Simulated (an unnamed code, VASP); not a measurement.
# Te in two plane-wave programs, part 2 of 2

Wanted: the spread between two codes on one cell, functional and k mesh. The cell is taken from a series of runs on this material, whose earlier steps may have relaxed, scaled, displaced or heated it; both programs get it as it stands.

VASP 6.6.1 and the unnamed code.

So far: Set-up; VASP: G0W0 gap, LDA.

## Step 3: unnamed code: G0W0 gap, LDA

Level of this step: the unnamed code beside VASP: G0W0 on Kohn-Sham DFT, plane waves, LDA (unnamed code).

The unnamed code runs on its PAW soft_1 files.

The same cell, functional (in two slightly different forms) and mesh now go to the unnamed code, which takes its cutoff from its data sets.

input.yaml reads:

```yaml
crystal:
  lattice:
    - [4.4572, 0.0, 0.0]
    - [-2.2286, 3.8600484297, 0.0]
    - [0.0, 0.0, 5.929]
  atoms:
    - { symbol: Te, position: [0.2633, 0.0, 0.3333333333] }
    - { symbol: Te, position: [0.0, 0.2633, 0.6666666667] }
    - { symbol: Te, position: [0.7367, 0.7367, 0.0] }
kpoints:
  mp_grid: { grid: [6, 6, 4] }
hamiltonian:
  xc: lda
  pseudopotentials: { kind: paw, paw: { folder: soft_1 }, xc_functional: pbe }
scf:
  occupations: { method: fixed }
gw:
  n_empty_bands: 231
  ecut_chi: 100
  qp_bands: [v2, c2]
  qp_kpoints: band_edges
  screening: { model: contour_deformation }
```

Launch:

```console
> dft run input.yaml --threads 2 --pin off --max-ram 92160MiB --backend cuda --events-out ev --progress --plain --runs-dir out --devices 1 --max-vram 13GiB
```

Numbers of over 12 decimals in the logs are rounded to 6 here.

The program printed:

```text
GPUs: using 1 of 1 available (devices: 1).
Engine: dft, x86_64-unknown-linux-gnu
Pseudopotentials: kind: paw
Pseudopotential: Te, paw, valence charge 16, recommended cutoff 420 eV (normal), soft_1/Te.paw
Functional definition: SPW92
  exchange = slater_x
  correlation = pw_c
device memory: the entry about to start is reckoned to put 1.0 GiB on a device that reports 38.7 GiB free (of which the cap on the GPU budget leaves the run 13.0 GiB)
GPU FFT provider: cuFFT
GPU libraries: cuBLAS 13.8.2, cuFFT 12.4.0, cuSOLVER 12.3.4
Crystal: 3 atoms, lattice volume = 102.008 Å³
Basis set: ecut = 420 eV, 2017 PW (Γ)
Bands: 29, of which v1, the nominal top of the filled ones, is band 24 counted from 1 (23 counted from 0)
Symmetry: 6 space group operations
Space group: P3121 (ITA 152), of the structure as read, at distance tolerance 4.7e-5 Å
k-points: 24 of 144 (time reversal used)
Non-local potential: Te, projectors of the file, l = 0: 2, l = 1: 2, l = 2: 2, l = 3: 1
PAW form: soft (Blöchl's): semilocal exchange-correlation on the pseudo side does not see the compensation charge
PAW frozen core: Te, regenerated for the run's functional, and the local potential with it (the file was generated under x = pbe(κ = 0.804, μ = 0.219515), c = pbe(β = 0.066725))
PAW one-centre angular grid: Te, 590 points (default); XC on 64 Gauss nodes
Initial density: superposition of atomic densities (chi_scale 0.1, normalization cell)
Initial wavefunctions: pseudopotential atomic-orbital guess
GPU buffer pool allocated for 36000 grid points (all kernels)
GPU transforms: local potential and band sums: pruned to the plane-wave sphere, on 30×30×40
Functional: x = slater, c = lda
SCF iter   1: F=—  HF=-20481.788584 eV  |F-HF|=—  |Δ(HF+E_count)|=         —  Δρ=1.60e-2  dr2=1.87e-1  ethr=3.10e-3  ⟨swp⟩=4.7  Hψ=2616  notcnv=0  defer=66
preconditioner: auto → Resta (q_TF=auto, 2.406 Å⁻¹)  ε∞=4.2  [insulator: Δε(μ)=0.210 eV  Ē_g=8.704 eV  n_scr=22 (ndim 8)  ℏωp=15.6 eV  f_vac=0.011  ε∞_Penn≈4.2]
SCF iter   2: F=—  HF=-20481.750380 eV  |F-HF|=—  |Δ(HF+E_count)|=   3.82e-2  Δρ=8.86e-3  dr2=5.67e-2  ethr=3.89e-4  ⟨swp⟩=2.0  Hψ=1091  notcnv=0  defer=70
SCF iter   3: F=—  HF=-20481.736763 eV  |F-HF|=—  |Δ(HF+E_count)|=   1.36e-2  Δρ=7.92e-4  dr2=5.70e-4  ethr=1.18e-4  ⟨swp⟩=3.5  Hψ=1010  notcnv=0  defer=70
SCF iter   4: F=—  HF=-20481.736857 eV  |F-HF|=—  |Δ(HF+E_count)|=   9.45e-5  Δρ=2.29e-4  dr2=4.83e-5  ethr=1.19e-6  ⟨swp⟩=2.7  Hψ=1205  notcnv=0  defer=70
SCF iter   5: F=—  HF=-20481.736872 eV  |F-HF|=—  |Δ(HF+E_count)|=   1.48e-5  Δρ=3.15e-5  dr2=1.44e-6  ethr=1.01e-7  ⟨swp⟩=1.6  Hψ=761  notcnv=0  defer=70
SCF iter   6: F=-20481.736873 eV  HF=-20481.736873 eV  |F-HF|=7.23e-9  |Δ(HF+E_count)|=   6.23e-7  Δρ=1.10e-5  dr2=9.98e-8  ethr=2.08e-10  ⟨swp⟩=13.9  Hψ=4083  notcnv=0
SCF 1 converged in 6 iterations: F = -20481.736873 eV  dr2 = 9.98e-8
  greatest PAW one-centre occupation: 0.999 electrons in one spin orbital (limit 2), on the Te atom at site 1 (counted from 0), in its partial waves of l = 2
device memory: the entry about to start is reckoned to put 1.1 GiB (of the 1.2 GiB reckoned in all, the device holds 0.1 GiB already) on a device that reports 44.9 GiB free (of which the cap on the GPU budget leaves the run 12.9 GiB)
NSCF: frozen V_eff on 24 k-points, pencils in batches of 32, up to order 116
the band table was solved once the SCF had ended and its energy, with any forces and stress, was formed, with the checks that follow a solve (3621 applications of the Hamiltonian). They found nothing against the state; the energy, forces and stress were not computed again (output.eigenvalues in the input reference)
device memory: the entry about to start is reckoned to put 3.3 GiB on a device that reports 45.5 GiB free (of which the cap on the GPU budget leaves the run 13.0 GiB)
NSCF: frozen V_eff on 24 k-points
G₀W₀ screening: q 1/24
[... further progress lines ...]
SCF converged after 6 iterations
Free energy (F): -20481.736873 eV
Harris-Foulkes:  -20481.736873 eV  (|F-HF|=7.23e-9)
Internal energy: -20481.736873 eV  (E = F + TS)
E sigma→0 (E₀):  -20481.736873 eV
Fermi energy:    8.394165 eV
--- Per-component energies (eV) ---
  E_band       = -811.809998
  E_kinetic    = 518.692391
  E_local      = -4970.603958  (includes V_loc(G=0)·N_el)
  E_nonlocal   = 210.886105
  E_hartree    = 2461.150339
  E_xc         = -366.641926
  E_vxc        = -308.251437  (∫ρ·V_xc dr)
  E_paw        = -13550.356138  (= ΣΔE_a)
  E_vpaw       = -1184.831119  (= ΣTr[D̂ρ^β])
  E_aug_tail   = 0.000219  (compensation charges beyond the density's cutoff)
  E_ewald      = -4786.899832
  E_core_change = 2.035927  (= ΣΔE_core)
  E_smearing   = -0.000000  (= −TS)
  E_closure    = 0.000000  (closes the sum)
  Σ components = -20481.736873   (vs F -20481.736873, Δ=0.00e0)
--- Band table (eV; the first three rows and the last of 24) ---
  k-point 0: bands = [... 20 lower, 5.5948, 6.7639, 6.7639, 7.6759, 9.4125, 9.4125, 10.0379, 13.3530, ... 1 higher]
  k-point 1: bands = [... 20 lower, 5.9016, 6.9294, 6.9444, 7.6142, 9.0984, 9.1472, 9.5181, 12.8234, ... 1 higher]
  k-point 2: bands = [... 20 lower, 5.7567, 7.0947, 7.3608, 7.3608, 8.9334, 8.9450, 8.9450, 12.4582, ... 1 higher]
  k-point 23: bands = [... 20 lower, 3.4292, 7.3807, 8.3942, 8.3942, 8.5180, 9.8266, 9.8266, 14.2540, ... 1 higher]
--- G₀W₀: contour deformation, 9 samples at zero and on the imaginary axis and 1 off it, 144 q-points, 231 empty bands' worth ---
  eigenvalues of the whole cell's RPA ε∞ on this k-mesh (on a slab, of 1 + 4πα/V) = 52.1155, 1013.6924, 1013.6924; static W/v taken at q = 0 is -0.000719
  gw.qp_kpoints: band_edges: 12 of 24 stored k-points solved, in 1 pass; an edge of the gap read off the rows below is read off those points alone
    valence top: of the k-points left out ik 8 came nearest to being solved in a further pass, in band 24 (counted from 1, as in the quasiparticle table): it holds the edge there only if its correction is more favourable than any solved in that band by at least 0.550 eV; those differ by 0.087 eV
    conduction bottom: of the k-points left out ik 1 came nearest to being solved in a further pass, in band 25 (counted from 1, as in the quasiparticle table): it holds the edge there only if its correction is more favourable than any solved in that band by at least 0.508 eV; those differ by 0.072 eV
    ik  band        ε_KS         Σx   Σc(E_QP)       V_xc       Z   E_QP_lin       E_QP  E_QP is
     0    23      6.7639   -15.1581     1.6151   -13.4809  0.6739     6.7015     6.7018  root
     0    24      7.6759   -15.2380     1.2708   -13.8970  0.6957     7.6053     7.6057  root
     0    25      9.4125   -10.9445    -3.4871   -14.6914  0.6991     9.6803     9.6723  root
     0    26      9.4125   -10.9445    -3.4871   -14.6914  0.6991     9.6803     9.6723  root
     2    23      7.3608   -15.2181     1.2312   -13.9274  0.6937     7.3011     7.3013  root
     2    24      7.3608   -15.2181     1.2312   -13.9274  0.6937     7.3011     7.3013  root
     2    25      8.9334   -10.5017    -3.1532   -13.8569  0.7100     9.1397     9.1354  root
     2    26      8.9450    -9.9453    -3.3720   -13.5665  0.7198     9.2012     9.1942  root
     3    23      7.4984   -15.3974     1.1034   -14.2468  0.6975     7.4512     7.4513  root
     3    24      7.6447   -15.0453     0.9753   -14.0262  0.7002     7.6009     7.6009  root
     3    25      9.2327   -10.8595    -3.2865   -14.4034  0.7102     9.4975     9.4900  root
     3    26      9.3425   -10.8363    -3.3875   -14.4797  0.7053     9.6060     9.5984  root
     4    23      7.4213   -15.0380     1.0547   -13.9455  0.6970     7.3836     7.3835  root
     4    24      7.5455   -15.4492     0.9506   -14.4828  0.7003     7.5298     7.5298  root
     4    25      9.0945   -10.7740    -3.1094   -14.1015  0.7120     9.3179     9.3127  root
     4    26      9.2497   -10.5090    -3.3926   -14.1563  0.7115     9.5118     9.5044  root
     7    23      7.3748   -15.1167     0.9841   -14.0947  0.6991     7.3368     7.3368  root
     7    24      7.5936   -15.3723     1.0657   -14.2621  0.6997     7.5490     7.5491  root
     7    25      9.2974   -10.4888    -3.3481   -14.0771  0.7111     9.5442     9.5375  root
     7    26      9.4676   -10.2729    -3.4938   -14.0177  0.7093     9.7260     9.7187  root
    11    23      7.2959   -14.8057     1.0058   -13.7504  0.6971     7.2463     7.2464  root
    11    24      7.5693   -15.3781     1.0258   -14.3149  0.7002     7.5320     7.5321  root
    11    25      9.2934   -10.3695    -3.3444   -13.9487  0.7138     9.5347     9.5282  root
    11    26      9.3989   -10.2171    -3.4179   -13.8754  0.7112     9.6462     9.6393  root
[...]
20    23      6.5190   -15.1155     1.5178   -13.5747  0.6702     6.4961     6.4961  root
    20    24      7.8755   -15.2126     0.7531   -14.4379  0.7067     7.8539     7.8539  root
    20    25      9.3252   -10.7143    -3.3008   -14.2616  0.7097     9.5787     9.5717  root
    20    26     10.6249   -10.6164    -4.0259   -14.8690  0.6715    10.8572    10.8515  root
    23    23      8.3942   -15.3452     0.4440   -14.9106  0.7121     8.4035     8.4036  root
    23    24      8.3942   -15.3452     0.4440   -14.9106  0.7121     8.4035     8.4036  root
    23    25      8.5180   -11.0410    -3.0040   -14.3190  0.7176     8.7998     8.7920  root
    23    26      9.8266   -10.5504    -3.5131   -14.3156  0.7006    10.0865    10.0787  root
```

The job ended after 41 s (1 × NVIDIA H100 80GB HBM3 (shared by up to 6 runs) with 2 threads of AMD EPYC 7R13 (Zen 3), shared host; peak memory 1.5 GiB).

## Step 4: Differences

Known differences besides the potentials themselves: the two LDA forms differ slightly; fixed occupations in the unnamed code, narrow Gaussian smearing in VASP; the data sets hold 48 valence electrons in the unnamed code (on its PAW soft_1 files) and 18 in VASP; the cutoff is 420 eV in the unnamed code and 300 eV in VASP; VASP's log shows a relativistic correction to its local exchange, the unnamed code's none; the unnamed code integrates over frequency by contour deformation, VASP on a grid of NOMEGA points; the unnamed code's G0W0 levels solve the quasiparticle equation, VASP's are linearised. Total energies have different zeros and are not compared.

Both answers:

```
                   quantity  unnamed  VASP  difference
  G0W0 gap on the mesh (eV)    0.39  0.42       -0.03
Kohn-Sham gap under it (eV)    0.12  0.10       +0.02
```

VASP's log warns that its frequency grid doesn't suit quasiparticle energies on this mesh.

## Step 5: Outcome

```json
{
  "difference in G0W0 gap on the mesh (G0W0 gap, LDA)": "-0.033 eV"
}
```

In words: The difference in G0W0 gap on the mesh is -0.033 eV (G0W0 gap, LDA). The data sets hold unlike numbers of valence electrons (48 in the unnamed code and 18 in VASP), so part of the differences comes from the potentials. How closely two codes agree says nothing of how well the functional describes the real material.

## Rerun on a finer frequency grid

The run discussed here is from an earlier part, so its input isn't shown above.

Before these numbers are used, one warning in the log of VASP's G0W0 run needs an answer:

```text
 -----------------------------------------------------------------------------
|                                                                             |
|           W    W    AA    RRRRR   N    N  II  N    N   GGGG   !!!           |
|           W    W   A  A   R    R  NN   N  II  NN   N  G    G  !!!           |
|           W    W  A    A  R    R  N N  N  II  N N  N  G       !!!           |
|           W WW W  AAAAAA  RRRRR   N  N N  II  N  N N  G  GGG   !            |
|           WW  WW  A    A  R   R   N   NN  II  N   NN  G    G                |
|           W    W  A    A  R    R  N    N  II  N    N   GGGG   !!!           |
|                                                                             |
|     Automatic setting of frequency mesh for GW failed. Frequency mesh       |
|     properly not suitable for determining QP energies. Consider             |
|     increasing number of kpoints.                                           |
|                                                                             |
 -----------------------------------------------------------------------------
```

NOMEGA = 64 has to cover frequencies up to 184 eV, and near 10 eV its points are 0.50 eV apart. Its first step, 0.21 eV, is too large beside a starting gap of 0.10 eV. The warning suggests more k points, but the grid itself can be refined on the same mesh. A coarse grid also brings a wide broadening, because the default CSHIFT goes as OMEGAMAX/NOMEGA, and that shifts the quasiparticle levels.

The rerun takes more frequencies, sets the end of the grid's dense part (OMEGAMAX), and fixes CSHIFT so that grid and broadening can be tested one at a time. After a fresh ground state and empty bands, the GW step runs with these changes:

```diff
-NOMEGA = 64
+NOMEGA = 768
+MAXMEM = 1400
+OMEGAMAX = 30
+CSHIFT = 0.2
```

MAXMEM only caps each rank's memory. One finer run alone wouldn't show convergence, so it is part of a series:

| run | NOMEGA | OMEGAMAX (eV) | CSHIFT (eV) | spacing near 10 eV (eV) | grid warning | gap (eV) |
| --- | --- | --- | --- | --- | --- | --- |
| first run | 64 | default | default | 0.50 | yes | 0.421 |
| the same again | 64 | default | default | 0.50 | yes | 0.421 |
| test | 192 | 30 | 0.4 | 0.12 | yes | 0.433 |
| test | 192 | 30 | 0.2 | 0.12 | yes | 0.409 |
| test | 384 | 30 | 0.2 | 0.06 | yes | 0.409 |
| rerun | 768 | 30 | 0.2 | 0.04 | no | 0.408 |

Doubling the grid from 384 to 768 points moves the gap by 1 meV, and the warning is gone. Halving the broadening from 0.4 to 0.2 eV moves it by 23 meV. That leaves about 0.02 eV of doubt from the frequency integration. Differences are taken before rounding. The first run was on 16 MPI ranks of AMD EPYC 9R45 (Zen 5), shared host. The new runs used another build of VASP 6.6.1, on 16 MPI ranks of AMD EPYC (Zen 3) in a virtual machine, shared host.

The gap goes from 0.421 to 0.408 eV. So the coarse grid happened to matter little here, which only the rerun could show. Convergence in the bands, the response cutoff and the k mesh is a separate matter, which this test doesn't settle.

Beside the unnamed code, whose run is unchanged:

| quantity (eV) | unnamed code | VASP, first | VASP, rerun | difference, first | difference, rerun |
| --- | --- | --- | --- | --- | --- |
| G0W0 gap | 0.39 | 0.42 | 0.41 | -0.03 | -0.02 |

The two programs' G0W0 gaps were 0.03 eV apart, and now are 0.02 eV apart. Mending VASP's frequency grid hardly changes that.

[Lines on the potential files, build, host, timing and source positions are cut from VASP's logs without a mark.]

[Logs are printed without paths, hosts, clocks, repeated set-up lines and the standing remarks that a program may print on its own settings, such as how far it seeks lower states.]

[Hosts, paths, dates, database ids (printed as entryN), source tags and the programs' standing remarks are cut or masked in the printed files.]
